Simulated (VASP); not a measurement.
# CsSnI3: excitons from the Bethe-Salpeter equation, part 3 of 3

Wanted: the lowest vertical excitons of CsSnI3 and its absorption. The cell has space group P4/mbm. The start is a cell from a database of measured crystal structures.

VASP 6.6.1, plane waves and PAW; the level of theory is named at each step.

So far, lowest excitation (eV): step 5 (BSE, Tamm-Dancoff) 0.718.

### Step 6. Without the electron-hole attraction

This step: BSE on G0W0 on LDA, without the electron-hole attraction; plane waves and PAW (Cs_sv_GW, Sn_d_GW, I_GW) (VASP 6.6.1).

LADDER = .FALSE. removes the attraction and keeps the local fields, which shows what the attraction does.

The input, INCAR:

```
SYSTEM = CsSnI3
PREC = Accurate
ENCUT = 300
ISMEAR = 0
SIGMA = 0.01
LREAL = .FALSE.
GGA = CA
NBANDS = 1072
ALGO = BSE
NBANDSO = 4
NBANDSV = 4
OMEGAMAX = 25
NEDOS = 1000
CSHIFT = 0.1
PRECFOCK = Fast
LWAVE = .FALSE.
LCHARG = .FALSE.
ENCUTGW = 100
ANTIRES = 0
LADDER = .FALSE.
```

The input, POSCAR:

```
CsSnI3
1.0
    8.7182000000      0.0000000000      0.0000000000
    0.0000000000      8.7182000000      0.0000000000
    0.0000000000      0.0000000000      6.1908000000
Cs Sn I
2 2 6
Direct
    0.5000000000      0.0000000000      0.0000000000
    0.0000000000      0.5000000000      0.0000000000
    0.0000000000      0.0000000000      0.5000000000
    0.5000000000      0.5000000000      0.5000000000
    0.0000000000      0.0000000000      0.0000000000
    0.5000000000      0.5000000000      0.0000000000
    0.7763000000      0.2763000000      0.5000000000
    0.7237000000      0.7763000000      0.5000000000
    0.2237000000      0.7237000000      0.5000000000
    0.2763000000      0.2237000000      0.5000000000
```

The input, KPOINTS:

```
Automatic mesh
0
Gamma
2 2 4
0 0 0
```

The projector-augmented-wave data sets are Cs_sv_GW, Sn_d_GW and I_GW (LDA family, release 64).

Command:

```sh
$ mpirun -np 16 vasp_std
```

The program printed:

```text
[banner, memory and clock lines left out]
 LDA part: xc-table for (Slater(with rela. corr.)+CA(PZ))
 , standard interpolation
 found WAVECAR, reading the header
 POSCAR, INCAR and KPOINTS ok, starting setup
 FFT: planning ... GRIDC
 FFT: planning ... GRID_SOFT
 FFT: planning ... GRID
 reading WAVECAR
 the WAVECAR file was read successfully
 initial charge from wavefunction
 available memory per node:     40.63 GB, setting MAXMEM to     41601

 Doing            0  frequencies on each core in blocks of            0
 parallelization over k-points
 Using distributed matrix
 Using distributed eigensolver
 allocating two-electron 4 orbital integral table    4    4    4    4
 BSE setting up matrix
 available memory per node:     40.54 GB, setting MAXMEM to     41513
 Calculate matrix elements of the BSE Hamiltonian:
 Workload is divided into blocks of two-electron 4 orbital integrals computed in
  parallel.
 Each block/integral has dimensions  of (   4,   4,   4,   4) orbitals
 Total number of blocks/integrals:                  136
 Number of spins:                                     1
 Number of kpoints:                                  16
 Spin channel:                                        1
  Number of blocks of unoccupied bands:               1
  Number of blocks of occupied bands:                 1
 Number of rows/columns of blocks:                   16

                                                        Time (sec)
               Integrals                 Ranks       Real         CPU
  [         1 -        128/       136]    16         0.50        0.00
  [       129 -        136/       136]    16         0.56        0.00

[... 7 parts as in an earlier step ...]
```

Wall time 12 s (16 MPI ranks of AMD EPYC 7R43, shared host); peak memory 5.3 GiB; 3 min of CPU time.

OUTCAR, selected parts (step 6):

```text
   NELECT =      88.0000    total number of electrons

 E-fermi :   2.9816

[... 9 parts as in an earlier step ...]

[... 1 further part left out ...]
```

This step gave:

| Quantity | Value |
| --- | --- |
| lowest excitation | 0.7895 eV |

The imaginary dielectric function has structure finer than the step of the table below, so its rows give means over 0.5 eV, whole bins alone (the curve runs from 0 to 25 eV). Peaks (eV: height): xx 0.88: 160, 1.80: 30.8; zz 0.80: 256, 2.63: 47.2.

From 4 filled and 4 empty bands alone, without any pair above OMEGAMAX = 25 eV, so strength is missing wherever others contribute; lines are broadened by CSHIFT, which also makes the tail under the first line. Imaginary dielectric function against photon energy; means over each step:

```tsv
photon energy (eV)	xx	zz
0.5	22.6	52.3
1.0	72.1	88.7
1.5	9.49	6.29
2.0	22.9	12.6
2.5	6.20	22.8
3.0	10.3	8.56
3.5	6.27	3.93
4.0	0.867	0.815
4.5	0.417	0.393
5.0	0.650	0.418
5.5	1.73	0.607
6.0	0.823	0.138
6.5	0.142	0.0842
7.0	0.0762	0.0619
7.5	0.0530	0.0479
8.0	0.0401	0.0382
8.5	0.0315	0.0311
9.0	0.0255	0.0257
9.5	0.0211	0.0215
10.0	0.0177	0.0182
10.5	0.0150	0.0156
```

The lowest excitation lies at 0.789 eV, +71 meV against the Tamm-Dancoff singlet. Peak heights aren't converged with the mesh, least of all at the onset.

### Step 7. Independent quasiparticles

This step: BSE on G0W0 on LDA, independent quasiparticles; plane waves and PAW (Cs_sv_GW, Sn_d_GW, I_GW) (VASP 6.6.1).

With LADDER and LHARTREE off the pairs don't interact at all, so the lowest line must equal the direct gap.

INCAR, as its differences from that of step 6:

```diff
@@ -20 +20,2 @@
 LADDER = .FALSE.
+LHARTREE = .FALSE.
```

POSCAR is that of step 6.

KPOINTS is that of step 6.

Command:

```sh
$ mpirun -np 16 vasp_std
```

The program printed:

```text
[banner, memory and clock lines left out]
 LDA part: xc-table for (Slater(with rela. corr.)+CA(PZ))
 , standard interpolation
 found WAVECAR, reading the header
 POSCAR, INCAR and KPOINTS ok, starting setup
 FFT: planning ... GRIDC
 FFT: planning ... GRID_SOFT
 FFT: planning ... GRID
 reading WAVECAR
 the WAVECAR file was read successfully
 initial charge from wavefunction
 available memory per node:     40.55 GB, setting MAXMEM to     41521

 Doing            0  frequencies on each core in blocks of            0
 parallelization over k-points
 Using distributed matrix
 Using distributed eigensolver
 allocating two-electron 4 orbital integral table    4    4    4    4
 BSE setting up matrix
 available memory per node:     40.47 GB, setting MAXMEM to     41436
 Calculate matrix elements of the BSE Hamiltonian:
 Workload is divided into blocks of two-electron 4 orbital integrals computed in
  parallel.
 Each block/integral has dimensions  of (   4,   4,   4,   4) orbitals
 Total number of blocks/integrals:                  136
 Number of spins:                                     1
 Number of kpoints:                                  16
 Spin channel:                                        1
  Number of blocks of unoccupied bands:               1
  Number of blocks of occupied bands:                 1
 Number of rows/columns of blocks:                   16

                                                        Time (sec)
               Integrals                 Ranks       Real         CPU
  [         1 -        128/       136]    16         0.08        0.00
  [       129 -        136/       136]    16         0.08        0.00

[... 7 parts as in an earlier step ...]
```

It took 11 s on 16 MPI ranks; peak memory 5.3 GiB.

From OUTCAR (step 7):

```text
   NELECT =      88.0000    total number of electrons

 E-fermi :   2.9816

[... 9 parts as in an earlier step ...]

[... 1 further part left out ...]
```

This step gave:

| Item | Value |
| --- | --- |
| lowest excitation | 0.7685 eV |

The imaginary dielectric function has structure finer than the step of the table below, so its rows give means over 0.5 eV, whole bins alone (the curve runs from 0 to 25 eV). Peaks (eV: height): xx 0.80: 173, 1.80: 34.1; zz 0.75: 256, 2.63: 38.8.

From 4 filled and 4 empty bands alone, without any pair above OMEGAMAX = 25 eV, so strength is missing wherever others contribute; lines are broadened by CSHIFT, which also makes the tail under the first line. Table of imaginary dielectric function by photon energy; means over each step:

```tsv
photon energy (eV)	xx	zz
0.5	27.9	62.5
1.0	70.7	81.6
1.5	10.7	6.11
2.0	21.1	13.4
2.5	4.78	21.2
3.0	9.83	6.60
3.5	5.17	3.40
4.0	0.721	0.742
4.5	0.352	0.330
5.0	0.655	0.352
5.5	1.63	0.536
6.0	0.610	0.125
6.5	0.124	0.0782
7.0	0.0690	0.0578
7.5	0.0487	0.0450
8.0	0.0371	0.0360
8.5	0.0293	0.0293
9.0	0.0238	0.0243
9.5	0.0197	0.0203
10.0	0.0165	0.0173
```

The lowest excitation lies at 0.768 eV, +50 meV against the Tamm-Dancoff singlet. Peak heights aren't converged with the mesh, least of all at the onset.

### Step 8. Summary

This step: BSE on G0W0 on LDA; plane waves and PAW (VASP 6.6.1).

Derived from the runs above.

Cost is wall time times ranks on a shared host, for this step alone, without the steps before it. Excitations by level:

```tsv
level	first excitation (eV)	cost (core minutes)
BSE, Tamm-Dancoff	0.7182	4
without the electron-hole attraction	0.7895	3.2
independent quasiparticles	0.7685	3.04
```

### Step 9. Summary of results

```json
{
 "BSE, Tamm-Dancoff": "lowest vertical excitation 0.718 eV; direct gap 0.768 eV",
 "without the electron-hole attraction": "lowest vertical excitation 0.789 eV; direct gap 0.768 eV",
 "independent quasiparticles": "lowest vertical excitation 0.768 eV; direct gap 0.768 eV"
}
```

What this shows: The Bethe-Salpeter equation puts the lowest vertical singlet excitation at 0.718 eV, 0.05 eV below the direct gap of 0.768 eV; the states within 10 meV of it carry 68 % of the strength of the strongest such group among the lowest 40 states. The attraction moves the centre of weight of eps2 xx over the computed range by -0.30 eV against the run without the attraction. The spectra were run on one mesh, so the distance from the gap isn't shown to be converged; coarse meshes tend to overstate it. Bands, response cutoff and mesh of the GW step weren't tested in this session. The orbitals give an independent-particle dielectric component as large as 184 on this mesh, where the few k points at the small direct gap weigh too much; the screening isn't converged. Only the bands set by NBANDSO and NBANDSV form pairs, and any pair above OMEGAMAX = 25 eV is dropped, so the spectrum is that of this window; the window can cut degenerate bands, and the ratio of directions in the curves is that of the window, not of the crystal. VASP warned in the GW step that its automatic frequency mesh may not suit quasiparticle energies. Spin-orbit coupling is left out; with Cs, Sn and I in the cell it can split or shift band edges, by an amount that depends on which atoms form them and isn't tested here. Not tabulated here, as repeats of values shown or as unfit to read for their mesh, reference level or band range: eps2 curves (empty bands); eps1 curves and static values (BSE, empty bands, independent quasiparticles, without the electron-hole attraction); line lists of runs without attraction (independent quasiparticles, without the electron-hole attraction).

### Going back to the frequency grid

The run discussed here is shown in an earlier part, not in this one.

One thing was left open. The log of the G0W0 run says:

```text
 -----------------------------------------------------------------------------
|                                                                             |
|           W    W    AA    RRRRR   N    N  II  N    N   GGGG   !!!           |
|           W    W   A  A   R    R  NN   N  II  NN   N  G    G  !!!           |
|           W    W  A    A  R    R  N N  N  II  N N  N  G       !!!           |
|           W WW W  AAAAAA  RRRRR   N  N N  II  N  N N  G  GGG   !            |
|           WW  WW  A    A  R   R   N   NN  II  N   NN  G    G                |
|           W    W  A    A  R    R  N    N  II  N    N   GGGG   !!!           |
|                                                                             |
|     Automatic setting of frequency mesh for GW failed. Frequency mesh       |
|     properly not suitable for determining QP energies. Consider             |
|     increasing number of kpoints.                                           |
|                                                                             |
 -----------------------------------------------------------------------------
```

With NOMEGA = 48 and the range left to VASP, the grid reaches 171 eV, and near 10 eV its points lie 0.53 eV apart. Its first step, 0.33 eV, is too large beside a starting gap of 0.26 eV. The warning suggests more k points, but the grid itself can be refined on the same mesh. Unless CSHIFT is set, fewer frequencies also mean a wider broadening of the response, and a wide broadening shifts the quasiparticle levels.

The cure is more frequencies, with the end of the grid's dense part (OMEGAMAX) set by hand. CSHIFT is fixed as well, or the broadening would change with every grid. After a fresh ground state and empty bands, the GW step runs with these changes:

```diff
-NOMEGA = 48
+NOMEGA = 384
+MAXMEM = 1400
+OMEGAMAX = 30
+CSHIFT = 0.2
```

MAXMEM only caps each rank's memory. Started by `mpirun -np 16 vasp_std`, it gives these band edges in OUTCAR:

```text
 k-point   7 :       0.0000    0.0000    0.5000
  band No.  KS-energies  QP-energies   sigma(KS)   V_xc(KS)     V^pw_x(r,r')   Z            occupation Imag(sigma)
    ...
     44       2.7400       2.6678     -12.1011     -12.0023     -12.2652       0.7302       2.0000       0.0280
     45       2.9992       3.3598      -9.4806      -9.9740      -6.2803       0.7308       0.0000      -0.0626
```

One finer run alone wouldn't show convergence, so it is part of a series:

| run | NOMEGA | OMEGAMAX (eV) | CSHIFT (eV) | spacing near 10 eV (eV) | grid warning | gap (eV) | wall time |
| --- | --- | --- | --- | --- | --- | --- | --- |
| first run | 48 | default | default | 0.53 | yes | 0.768 | 27 min |
| the same again | 48 | default | default | 0.53 | yes | 0.768 | 24 min |
| test | 192 | 30 | 0.4 | 0.12 | yes | 0.740 | 31 min |
| test | 192 | 30 | 0.2 | 0.12 | yes | 0.693 | 31 min |
| rerun | 384 | 30 | 0.2 | 0.10 | no | 0.692 | 44 min |
| test | 384 | 30 | 0.1 | 0.10 | no | 0.675 | 40 min |

Doubling the grid from 192 to 384 points moves the gap by 1 meV, and the warning is gone. By the logs the larger grid is hardly any finer near 10 eV, so it doesn't test the spacing there. Halving the broadening from 0.4 to 0.2 eV moves it by 47 meV, and halving it again by 17 meV. Apart from that spacing, that leaves about 0.04 eV of doubt from the frequency integration. The first run was on 16 MPI ranks of AMD EPYC 7R43 (Zen 3), shared host. The new runs used another build of VASP 6.6.1, on 16 MPI ranks of AMD EPYC (Zen 4) in a virtual machine, shared host.

The Bethe-Salpeter steps read the quasiparticle levels and the screening, so they were run again on the new ones:

| step | lowest excitation, first (eV) | rerun (eV) | below the direct gap, first (eV) | below it, rerun (eV) | wall time |
| --- | --- | --- | --- | --- | --- |
| BSE, Tamm-Dancoff | 0.718 | 0.666 | 0.050 | 0.026 | 15 s → 12 s |
| without the electron-hole attraction | 0.789 | 0.713 | -0.021 | -0.021 | 12 s → 10 s |
| independent quasiparticles | 0.768 | 0.692 | 0.000 | 0.000 | 11 s → 9.8 s |

The quasiparticle gap on this mesh is 0.69 eV, not 0.77 eV: the first grid put it 0.08 eV (11 %) too high. Anything else that rests on VASP's first quasiparticle levels still carries the first grid's error. Convergence in the bands, the response cutoff and the k mesh is a separate matter, which this test doesn't settle.

[Lines on the potential files, build, host, timing and source positions are cut from VASP's logs without a mark.]

[Logs are printed without paths, hosts, clocks, repeated set-up lines and the standing remarks that a program may print on its own settings, such as how far it seeks lower states.]

[Hosts, paths, dates, database ids (printed as entryN), source tags and the programs' standing remarks are cut or masked in the printed files.]

[Pressures printed for these runs are not shown converged in the cutoff: they can be off by several GPa and have the wrong sign.]
